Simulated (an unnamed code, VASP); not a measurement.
# TiTe2: VASP beside the unnamed code, part 2 of 3

One calculation is typed for both programs; each brings its own data sets. How far apart do they land? The cell is taken from a series of runs on this material, whose earlier steps may have relaxed, scaled, displaced or heated it; both programs get it as it stands.

VASP 6.6.1 and the unnamed code.

So far: Starting point; the unnamed code: zone-centre phonons, PBE, pair 1.

### Step 3. VASP: zone-centre phonons, PBE, pair 1

Level of this step: PBE, no spin polarisation; plane waves and PAW (Ti_sv, Te) (VASP).

The same cell, functional, mesh and smearing now go to VASP, with its own data sets.

Lines of VASP's logs that name or quote its potential files are left out.

INCAR

```
SYSTEM = TiTe2
PREC = Accurate
ENCUT = 500
EDIFF = 1E-08
NELM = 120
ISMEAR = 1
SIGMA = 0.2
LREAL = .FALSE.
ALGO = Normal
GGA = PE
NBANDS = 18
LASPH = .TRUE.
LORBIT = 11
LWAVE = .FALSE.
LCHARG = .FALSE.
ISIF = 2
LDIPOL = .TRUE.
IDIPOL = 3
DIPOL = 0.5 0.5 0.329
LVHAR = .TRUE.
IBRION = 8
GGA_COMPAT = .FALSE.
NELMDL = -8
KPAR = 2
```

POSCAR

```
TiTe2
1.0
    3.6789081462      0.0000000000      0.0000000000
   -1.8394540731      3.2510488906      0.0000000000
    0.0000000000      0.0000000000     30.4240000000
Ti Te
1 2
Direct
    0.0000000000      0.0000000000      0.3286878780
    0.3317039988      0.6634079976      0.3865000725
    0.6682960012      0.3365920024      0.2708756835
```

KPOINTS

```
Automatic mesh
0
Gamma
12 12 1
0 0 0
```

Potentials, in the order of the species: Ti_sv and Te (PBE family, release 64).

Command:

```console
mpirun -np 2 vasp_std
```

Numbers of over 12 decimals in the logs are rounded to 6 here.

The program printed:

```text
[banner, memory and clock lines left out]
running    2 mpi-ranks, on    1 nodes
 distrk:  each k-point on    1 cores,    2 groups
 distr:  one band on    1 cores,    1 groups

 POSCAR found type information on POSCAR TiTe
 POSCAR found :  2 types and       3 ions
 LDA part: xc-table for (Slater+PW92), standard interpolation
 POSCAR, INCAR and KPOINTS ok, starting setup
 FFT: planning ... GRIDC
 FFT: planning ... GRID_SOFT
 FFT: planning ... GRID
 WAVECAR not read
 entering main loop
       N       E                     dE             d eps       ncg     rms          rms(c)
DAV:   1     0.149341753339E+03    0.14934E+03   -0.99558E+03  1892   0.940E+02
DAV:   2     0.919309516033E+00   -0.14842E+03   -0.14526E+03  2080   0.221E+02
DAV:   3    -0.172644668253E+02   -0.18184E+02   -0.18122E+02  2824   0.711E+01
DAV:   4    -0.183395145483E+02   -0.10750E+01   -0.10712E+01  2184   0.169E+01
DAV:   5    -0.184401999766E+02   -0.10069E+00   -0.10062E+00  2446   0.410E+00
DAV:   6    -0.184411989079E+02   -0.99893E-03   -0.99877E-03  2230   0.516E-01
DAV:   7    -0.184412341848E+02   -0.35277E-04   -0.35274E-04  2392   0.827E-02
DAV:   8    -0.184412344926E+02   -0.30782E-06   -0.30796E-06  2214   0.856E-03    0.121E+01
DAV:   9    -0.184794859917E+02   -0.38251E-01   -0.37863E+01  1840   0.395E+01    0.154E+01
DAV:  10    -0.166596506830E+02    0.18198E+01   -0.40297E+01  1948   0.371E+01    0.629E+00
DAV:  11    -0.162621886856E+02    0.39746E+00   -0.14324E+00  1740   0.843E+00    0.259E+00
DAV:  12    -0.161950939767E+02    0.67095E-01   -0.88572E-01  2166   0.614E+00    0.146E+00
DAV:  13    -0.161858607715E+02    0.92332E-02   -0.22372E-01  1908   0.366E+00    0.769E-01
DAV:  14    -0.161807174466E+02    0.51433E-02   -0.51110E-02  1728   0.173E+00    0.281E-01
[...]
DAV:  25    -0.161802857078E+02   -0.70456E-05   -0.43930E-07  1818   0.374E-03    0.603E-04
DAV:  26    -0.161802885162E+02   -0.28084E-05   -0.72625E-08  1724   0.107E-03    0.106E-03
DAV:  27    -0.161802900601E+02   -0.15439E-05   -0.21877E-08  1606   0.461E-04    0.838E-04
DAV:  28    -0.161802906581E+02   -0.59802E-06   -0.66913E-09  1560   0.449E-04    0.337E-04
DAV:  29    -0.161802909830E+02   -0.32492E-06   -0.53594E-09  1492   0.415E-04    0.174E-04
DAV:  30    -0.161802910797E+02   -0.96668E-07   -0.52231E-10  1350   0.159E-04    0.161E-04
DAV:  31    -0.161802910907E+02   -0.11015E-07    0.57170E-10  1064   0.695E-05    0.863E-05
DAV:  32    -0.161802910971E+02   -0.63610E-08    0.62752E-10   952   0.609E-05
   1 F= -.16180291E+02 E0= -.16181757E+02  d E =0.439921E-02
 Linear response reoptimize wavefunctions to high precision
DAV:   1    -0.161802911031E+02   -0.60354E-08    0.62181E-10  1206   0.443E-05
DAV:   2    -0.161802911031E+02   -0.20009E-10    0.68015E-10  1004   0.161E-05
 Linear response DOF=           6
 Linear response progress:
  Degree of freedom:   1/  6
       N       E                     dE             d eps       ncg     rms          rms(c)
RMM:   1    -0.745552511487E+00   -0.74555E+00    0.10436E+01  1569   0.135E+02
RMM:   2    -0.701401705058E+00    0.44151E-01   -0.43629E-01  2662   0.506E+00    0.202E-01
RMM:   3    -0.698741900754E+00    0.26598E-02   -0.22849E-02  3052   0.109E+00    0.103E-01
RMM:   4    -0.699124347657E+00   -0.38245E-03   -0.15906E-02  3606   0.488E-01    0.380E-02
RMM:   5    -0.700293677004E+00   -0.11693E-02   -0.11131E-03  3743   0.164E-01    0.225E-02
RMM:   6    -0.701083249565E+00   -0.78957E-03   -0.27535E-04  3436   0.781E-02    0.183E-02
RMM:   7    -0.701212831151E+00   -0.12958E-03   -0.49066E-05  3473   0.415E-02    0.387E-03
RMM:   8    -0.701092266955E+00    0.12056E-03   -0.11930E-05  3926   0.191E-02    0.135E-03
RMM:   9    -0.701114676254E+00   -0.22409E-04   -0.52809E-07  3956   0.892E-03    0.583E-04
RMM:  10    -0.701124388157E+00   -0.97119E-05    0.19192E-06  4082   0.448E-03    0.342E-04
RMM:  11    -0.701142480468E+00   -0.18092E-04    0.24260E-06  3745   0.274E-03    0.225E-04
RMM:  12    -0.701137061276E+00    0.54192E-05    0.28326E-06  3902   0.167E-03    0.693E-05
[...]
RMM:   4    -0.708985584667E+00    0.57004E-02   -0.15745E-02  3068   0.544E-01    0.974E-02
RMM:   5    -0.709294190057E+00   -0.30861E-03   -0.18984E-03  3327   0.218E-01    0.497E-02
RMM:   6    -0.709510705530E+00   -0.21652E-03   -0.51962E-04  3705   0.998E-02    0.449E-02
[... 5 lines left out ...]
RMM:  12    -0.710357376853E+00   -0.47233E-04   -0.21291E-05  3435   0.105E-02    0.100E-03
RMM:  13    -0.710367255832E+00   -0.98790E-05   -0.16536E-05  3656   0.767E-03    0.499E-04
RMM:  14    -0.710373512680E+00   -0.62568E-05   -0.13638E-05  3602   0.641E-03    0.292E-04
RMM:  15    -0.710372462176E+00    0.10505E-05   -0.11437E-05  3728   0.520E-03    0.142E-04
RMM:  16    -0.710369463262E+00    0.29989E-05   -0.10338E-05  3761   0.442E-03    0.910E-05
RMM:  17    -0.710364132501E+00    0.53308E-05   -0.88149E-06  3710   0.381E-03    0.703E-05
[...]
RMM:  35    -0.710363028169E+00   -0.51270E-07   -0.11660E-06  3542   0.842E-04    0.130E-04
RMM:  36    -0.710363053402E+00   -0.25233E-07   -0.91796E-07  3061   0.793E-04    0.148E-04
RMM:  37    -0.710363074523E+00   -0.21122E-07   -0.87421E-07  3076   0.749E-04    0.166E-04
RMM:  38    -0.710363114406E+00   -0.39883E-07   -0.81384E-07  3569   0.710E-04    0.179E-04
RMM:  39    -0.710363139333E+00   -0.24927E-07   -0.61534E-07  3251   0.670E-04    0.193E-04
RMM:  40    -0.710363152282E+00   -0.12950E-07   -0.61642E-07  3276   0.635E-04    0.207E-04
RMM:  41    -0.710363183959E+00   -0.31677E-07   -0.54038E-07  3764   0.603E-04    0.216E-04
RMM:  42    -0.710363197032E+00   -0.13073E-07   -0.43511E-07  2573   0.570E-04    0.230E-04
 first order change of Fermi-energy   0.79950E-01
 force on displaced ion       1 direction 3 :   0.000   0.189 -27.146
 Linear response progress:
  Degree of freedom:   4/  6
       N       E                     dE             d eps       ncg     rms          rms(c)
RMM:   1    -0.415453459675E-01   -0.41545E-01    0.12949E-02  6380   0.106E+00
RMM:   2    -0.402573041413E-01    0.12880E-02   -0.39081E-03  5534   0.332E-01    0.716E-02
RMM:   3    -0.404320073372E-01   -0.17470E-03   -0.72139E-04  6179   0.123E-01    0.388E-02
[... 9 lines left out ...]
RMM:  13    -0.406212935940E-01   -0.26376E-08   -0.19579E-07  7242   0.134E-04    0.129E-05
RMM:  14    -0.406213019850E-01   -0.83909E-08    0.26474E-07  6989   0.814E-05    0.206E-06
RMM:  15    -0.406212986609E-01    0.33241E-08    0.12392E-08  7260   0.518E-05    0.202E-06
 first order change of Fermi-energy  -0.77558E-03
 force on displaced ion       2 direction 1 :  -2.955  -0.001   0.001
 Linear response progress:
  Degree of freedom:   5/  6
       N       E                     dE             d eps       ncg     rms          rms(c)
RMM:   1    -0.422710111393E-01   -0.42271E-01    0.12419E-02  3707   0.107E+00
RMM:   2    -0.407979068194E-01    0.14731E-02   -0.40159E-03  3263   0.331E-01    0.707E-02
RMM:   3    -0.409718143515E-01   -0.17391E-03   -0.72213E-04  3572   0.124E-01    0.387E-02
RMM:   4    -0.410473148360E-01   -0.75500E-04   -0.14243E-04  3766   0.525E-02    0.303E-02
RMM:   5    -0.411441181013E-01   -0.96803E-04   -0.44335E-05  3252   0.436E-02    0.238E-02
RMM:   6    -0.411748588190E-01   -0.30741E-04   -0.17716E-05  3155   0.337E-02    0.427E-03
RMM:   7    -0.411713427357E-01    0.35161E-05   -0.70114E-06  3974   0.127E-02    0.253E-03
RMM:   8    -0.411677996602E-01    0.35431E-05   -0.21935E-06  3923   0.491E-03    0.520E-04
RMM:   9    -0.411681541892E-01   -0.35453E-06   -0.19882E-06  4117   0.223E-03    0.297E-04
RMM:  10    -0.411683125712E-01   -0.15838E-06   -0.48657E-07  4137   0.105E-03    0.167E-04
RMM:  11    -0.411684305380E-01   -0.11797E-06   -0.12360E-07  4108   0.574E-04    0.677E-05
RMM:  12    -0.411683938585E-01    0.36679E-07    0.12081E-07  4102   0.322E-04    0.203E-05
RMM:  13    -0.411684085115E-01   -0.14653E-07   -0.13472E-07  4217   0.185E-04    0.999E-06
RMM:  14    -0.411684125870E-01   -0.40756E-08    0.70277E-09  4228   0.110E-04    0.571E-06
 first order change of Fermi-energy  -0.24496E-02
 force on displaced ion       2 direction 2 :   0.000  -3.019   0.131
 Linear response progress:
  Degree of freedom:   6/  6
       N       E                     dE             d eps       ncg     rms          rms(c)
RMM:   1    -0.110462636787E+00   -0.11046E+00   -0.78841E-02  3289   0.227E+00
RMM:   2    -0.812693197906E-01    0.29193E-01   -0.25333E-02  3228   0.580E-01    0.279E-01
RMM:   3    -0.764006371296E-01    0.48687E-02   -0.17587E-02  3199   0.482E-01    0.170E-01
RMM:   4    -0.747647151350E-01    0.16359E-02   -0.20829E-03  3021   0.287E-01    0.817E-02
RMM:   5    -0.747241840047E-01    0.40531E-04   -0.55032E-04  3102   0.162E-01    0.626E-02
RMM:   6    -0.747815450612E-01   -0.57361E-04   -0.20134E-04  3350   0.848E-02    0.402E-02
RMM:   7    -0.749107454071E-01   -0.12920E-03   -0.67290E-05  3728   0.436E-02    0.114E-02
RMM:   8    -0.749796396767E-01   -0.68894E-04   -0.18043E-05  3803   0.218E-02    0.355E-03
RMM:   9    -0.750431590385E-01   -0.63519E-04   -0.78177E-06  3670   0.116E-02    0.190E-03
RMM:  10    -0.750646389604E-01   -0.21480E-04   -0.25854E-06  3899   0.593E-03    0.150E-03
RMM:  11    -0.750756950752E-01   -0.11056E-04   -0.26662E-07  3894   0.287E-03    0.105E-03
RMM:  12    -0.750989924630E-01   -0.23297E-04   -0.17874E-06  3387   0.310E-03    0.637E-04
RMM:  13    -0.750987851304E-01    0.20733E-06   -0.30949E-07  3899   0.105E-03    0.374E-04
RMM:  14    -0.751027874550E-01   -0.40023E-05   -0.47231E-07  3548   0.771E-04    0.308E-04
[...]
RMM:  22    -0.751015663338E-01    0.62253E-07    0.12630E-07  3936   0.479E-05    0.748E-06
RMM:  23    -0.751015910065E-01   -0.24673E-07    0.62282E-08  3722   0.401E-05    0.490E-06
RMM:  24    -0.751016136859E-01   -0.22679E-07    0.14455E-07  3960   0.327E-05    0.332E-06
RMM:  25    -0.751016525211E-01   -0.38835E-07    0.15487E-07  3834   0.291E-05    0.268E-06
RMM:  26    -0.751016910397E-01   -0.38519E-07    0.26558E-07  3672   0.270E-05    0.125E-06
RMM:  27    -0.751017228775E-01   -0.31838E-07    0.83023E-08  3473   0.262E-05    0.941E-07
RMM:  28    -0.751017505441E-01   -0.27667E-07    0.16696E-07  3019   0.255E-05    0.110E-06
RMM:  29    -0.751017566122E-01   -0.60682E-08    0.97964E-08  2564   0.252E-05    0.589E-07
 first order change of Fermi-energy   0.40743E+00
 force on displaced ion       2 direction 3 :  -0.000   0.161  -2.837
 Linear response finished
```

Hardware: 2 MPI ranks of Intel Xeon Platinum 8375C at 2.90GHz (Ice Lake), shared host.

OUTCAR, selected parts (step 3):

```text
ion  position               nearest neighbor table
   1  0.000  0.000  0.329-   3 2.77   3 2.77   2 2.77   2 2.77   3 2.78   2 2.78
   2  0.332  0.663  0.387-   1 2.77   1 2.77   1 2.78
   3  0.668  0.337  0.271-   1 2.77   1 2.77   1 2.78

  LATTYP: Found a base centered orthorhombic cell.
 ALAT       =     3.6789081462
 B/A-ratio  =     1.7673987832
 C/A-ratio  =     8.2698449624

 Subroutine GETGRP returns: Found  4 space group operations
 (whereof  2 operations were pure point group operations)

The static configuration has the point symmetry C_1h.
 The point group associated with its full space group is C_2h.

 Found     43 irreducible k-points:

   k-points           NKPTS =     43   k-points in BZ     NKDIM =     43   number of bands    NBANDS=     18

   dimension x,y,z NGX =    28 NGY =   28 NGZ =  224
   dimension x,y,z NGXF=    56 NGYF=   56 NGZF=  448

   ENCUT  =  500.0 eV  36.75 Ry    6.06 a.u.   6.71  6.81 55.47*2*pi/ulx,y,z

   NELECT =      24.0000    total number of electrons

 k-points in reciprocal lattice and weights: Automatic mesh
   0.00000000  0.00000000  0.00000000       0.007
   0.08333333  0.00000000  0.00000000       0.028
   0.16666667  0.00000000  0.00000000       0.028
   0.25000000 -0.00000000  0.00000000       0.028
   0.33333333 -0.00000000  0.00000000       0.028
   0.41666667  0.00000000  0.00000000       0.028
   0.50000000 -0.00000000  0.00000000       0.014
   0.00000000  0.08333333  0.00000000       0.014
   0.08333333  0.08333333  0.00000000       0.028
[...]
0.16666667  0.41666667  0.00000000       0.014
   0.00000000  0.50000000  0.00000000       0.007

 dipolmoment           0.000000      0.000000      0.000000 electrons x Angstroem

 average (electrostatic) potential at core
       1 -83.7930       2 -96.3107       3 -96.3107

  Total        0.6723714      0.1764148      0.0199905      0.0000000     -0.0008247      0.0000000
  in kB        2.9604725      0.7767600      0.0880190      0.0000000     -0.0036311      0.0000000
  external PRESSURE =       1.2750838 kB  Pullay stress =       0.0000000 kB

  energy-cutoff  :      500.00
  volume of cell :      363.88
      direct lattice vectors                 reciprocal lattice vectors
     3.678908146  0.000000000  0.000000000     0.271819779  0.153796518  0.000000000
    -1.839454073  3.251048891  0.000000000     0.000000000  0.307593036  0.000000000
     0.000000000  0.000000000 30.424000000     0.000000000  0.000000000  0.032868788

 POSITION                                       TOTAL-FORCE (eV/Angst)
 -----------------------------------------------------------------------------------
      0.00000      0.00000     10.00000         0.000000      0.000000      0.000000
      0.00000      2.15677     11.75888        -0.000000      0.000113      0.009224
      1.83945      1.09428      8.24112         0.000000     -0.000113     -0.009224
 -----------------------------------------------------------------------------------
    total drift:                               -0.000000     -0.000001     -0.000015

 Eigenvectors and eigenvalues of the dynamical matrix
 ----------------------------------------------------

   1 f  =   11.930323 THz    74.960432 2PiTHz  397.952750 cm-1    49.339830 meV
             X         Y         Z           dx          dy          dz
      0.000000  0.000000 10.000000    -0.000000   -0.010617    0.987485
      0.000000  2.156772 11.758878    -0.000000    0.003218   -0.111220
      1.839454  1.094277  8.241122     0.000000    0.003218   -0.111220

   2 f  =    5.005551 THz    31.450806 2PiTHz  166.967219 cm-1    20.701287 meV
             X         Y         Z           dx          dy          dz
      0.000000  0.000000 10.000000    -0.000000   -0.917070   -0.013808
      0.000000  2.156772 11.758878     0.000000    0.281616   -0.009377
      1.839454  1.094277  8.241122     0.000000    0.281616   -0.009377

   3 f  =    4.856198 THz    30.512390 2PiTHz  161.985317 cm-1    20.083611 meV
             X         Y         Z           dx          dy          dz
      0.000000  0.000000 10.000000    -0.918618    0.000000    0.000000
      0.000000  2.156772 11.758878     0.279411   -0.000000   -0.000000
      1.839454  1.094277  8.241122     0.279411   -0.000000    0.000000

   4 f  =    4.058167 THz    25.498217 2PiTHz  135.365892 cm-1    16.783224 meV
             X         Y         Z           dx          dy          dz
      0.000000  0.000000 10.000000     0.000000    0.000000    0.000000
      0.000000  2.156772 11.758878    -0.000000    0.021600   -0.706777
      1.839454  1.094277  8.241122     0.000000   -0.021600    0.706777

   5 f  =    2.763652 THz    17.364537 2PiTHz   92.185505 cm-1    11.429541 meV
             X         Y         Z           dx          dy          dz
      0.000000  0.000000 10.000000     0.000000    0.000000   -0.000000
      0.000000  2.156772 11.758878    -0.707107   -0.000000    0.000000
      1.839454  1.094277  8.241122     0.707107    0.000000   -0.000000

   6 f  =    2.752933 THz    17.297186 2PiTHz   91.827951 cm-1    11.385210 meV
             X         Y         Z           dx          dy          dz
      0.000000  0.000000 10.000000     0.000000    0.000000    0.000000
      0.000000  2.156772 11.758878     0.000000   -0.706777   -0.021600
      1.839454  1.094277  8.241122    -0.000000    0.706777    0.021600

   7 f/i=    0.004750 THz     0.029847 2PiTHz    0.158452 cm-1     0.019645 meV
             X         Y         Z           dx          dy          dz
      0.000000  0.000000 10.000000    -0.000000    0.398335    0.000090
      0.000000  2.156772 11.758878    -0.000000    0.648587    0.000155
      1.839454  1.094277  8.241122    -0.000000    0.648587    0.000155

   8 f/i=    0.012258 THz     0.077020 2PiTHz    0.408886 cm-1     0.050695 meV
             X         Y         Z           dx          dy          dz
      0.000000  0.000000 10.000000     0.395147    0.000000   -0.000000
      0.000000  2.156772 11.758878     0.649561    0.000000   -0.000000
      1.839454  1.094277  8.241122     0.649561    0.000000   -0.000000

   9 f/i=    3.058095 THz    19.214578 2PiTHz  102.007069 cm-1    12.647259 meV
             X         Y         Z           dx          dy          dz
      0.000000  0.000000 10.000000     0.000000   -0.014096    0.157107
      0.000000  2.156772 11.758878     0.000000    0.004151    0.698242
      1.839454  1.094277  8.241122     0.000000    0.004151    0.698242

 ELASTIC MODULI CONTR FROM IONIC RELAXATION (kBar)
 Direction    XX          YY          ZZ          XY          YZ          ZX
 --------------------------------------------------------------------------------
 XX         -67.6495    -47.3255   -119.4635     -0.0000     33.7775      0.0000
 YY         -47.3255    -60.9238   -113.1227     -0.0000    -29.0451      0.0000
 ZZ        -119.4635   -113.1227   -242.3538     -0.0000      3.6910      0.0000
 XY          -0.0000     -0.0000     -0.0000    -14.5027      0.0000     36.5184
 YZ          33.7775    -29.0451      3.6910      0.0000   -116.6136     -0.0000
 ZX           0.0000      0.0000      0.0000     36.5184     -0.0000    -91.9547
 --------------------------------------------------------------------------------

 vacuum level on the upper side and lower side of the slab         2.555         2.555
```

This run has no spin polarisation, so a moment on Ti, if there is one, isn't seen. Energies printed during the response cycles are not total energies of the cell.

### Step 4. Comparison

Known differences besides the potentials themselves: the unnamed code cuts the interaction across the vacuum, VASP repeats the sheet with a dipole correction (LDIPOL); the data sets hold 44 valence electrons in the unnamed code (on its PAW soft_1 files) and 24 in VASP; the cutoff is 420 eV in the unnamed code and 500 eV in VASP. Total energies have different zeros and are not compared.

Both answers:

```tsv
quantity	unnamed code	VASP	difference
frequency 9 of the sorted lists (cm⁻¹)	267.7	398.0	-130.2
```

That frequency is where the two lists differ most. Here are all the zone-centre modes by rising frequency (cm⁻¹; imaginary ones negative). Three are rigid translations and should lie at zero:

```tsv
program	modes
unnamed code	0.0, 0.0, 0.0, 91.9, 92.1, 135.3, 160.6, 166.0, 267.7
VASP	-102.0, -0.4, -0.2, 91.8, 92.2, 135.4, 162.0, 167.0, 398.0
```

Not compared: the zone-centre modes one by one (VASP has an acoustic mode far from zero). Where the cell holds vacuum, a pressure given here is an average over it and none of the material.

### Going back: the dipole correction in a response run

The input of VASP's phonon run in step 3 combines linear response (IBRION = 8) with the dipole correction (LDIPOL). VASP doesn't warn of that, but in this version the combination can spoil the modes that move atoms along the normal. The modes show it: a free slab can be moved in any direction at no cost, so three of them must be zero, yet only two lie within 10 cm⁻¹ of zero.

The rerun leaves the dipole correction out. Changes to INCAR:

```diff
-LDIPOL = .TRUE.
-IDIPOL = 3
-DIPOL = 0.5 0.5 0.329
-LVHAR = .TRUE.
-KPAR = 2
+KPAR = 16
```

KPAR shares the k points among the ranks. Before and after:

| run | LDIPOL |
| --- | --- |
| first run | on |
| rerun | off |
| finite displacements | on |

The modes in cm⁻¹, with imaginary ones negative and each column sorted, so that a row need not be the same vibration throughout:

| no. | first run | rerun | finite displacements | unnamed code, unchanged |
| --- | --- | --- | --- | --- |
| 1 | -102.0 | -0.3 | -0.1 | 0.0 |
| 2 | -0.4 | -0.2 | 0.0 | 0.0 |
| 3 | -0.2 | -0.1 | 0.0 | 0.0 |
| 4 | 91.8 | 91.8 | 92.0 | 91.9 |
| 5 | 92.2 | 92.2 | 92.1 | 92.1 |
| 6 | 135.4 | 135.4 | 135.3 | 135.3 |
| 7 | 162.0 | 161.8 | 161.2 | 160.6 |
| 8 | 167.0 | 166.6 | 166.3 | 166.0 |
| 9 | 398.0 | 268.0 | 267.8 | 267.7 |

Finite displacements (IBRION = 6) are an independent check, and do work with the dipole correction. Row by row, the rerun and that check differ by at most 0.6 cm⁻¹. The first run was on 2 MPI ranks of Intel Xeon Platinum 8375C at 2.90GHz (Ice Lake), shared host. The new runs used another build of VASP 6.6.1, on 16 MPI ranks of AMD EPYC (Zen 5) in a virtual machine, shared host.

Other runs of this study shared this setting, and were rerun too (modes are numbered from the lowest):

| run | quantity | first | rerun |
| --- | --- | --- | --- |
| PBE phonon run, first cell vector 3.754 Å | mode 1 (cm⁻¹) | -102.0 | -0.1 |
|  | mode 9 (cm⁻¹) | 398.0 | 268.0 |

Row by row, the first run and the rerun differ most at no. 1 (-102.0 against -0.3 cm⁻¹) and no. 9 (398.0 against 268.0 cm⁻¹). Row by row, the rerun and the unnamed code differ by at most 1.2 cm⁻¹. The new values replace the first ones. The other numbers above are still those of the first settings.

(Continued in part 3 of 3.)

[Lines on the potential files, build, host, timing and source positions are cut from VASP's logs without a mark.]

[Logs are printed without paths, hosts, clocks, repeated set-up lines and the standing remarks that a program may print on its own settings, such as how far it seeks lower states.]

[Hosts, paths, dates, database ids (printed as entryN), source tags and the programs' standing remarks are cut or masked in the printed files.]

[VASP runs that did not converge can be left out without a line of their own.]
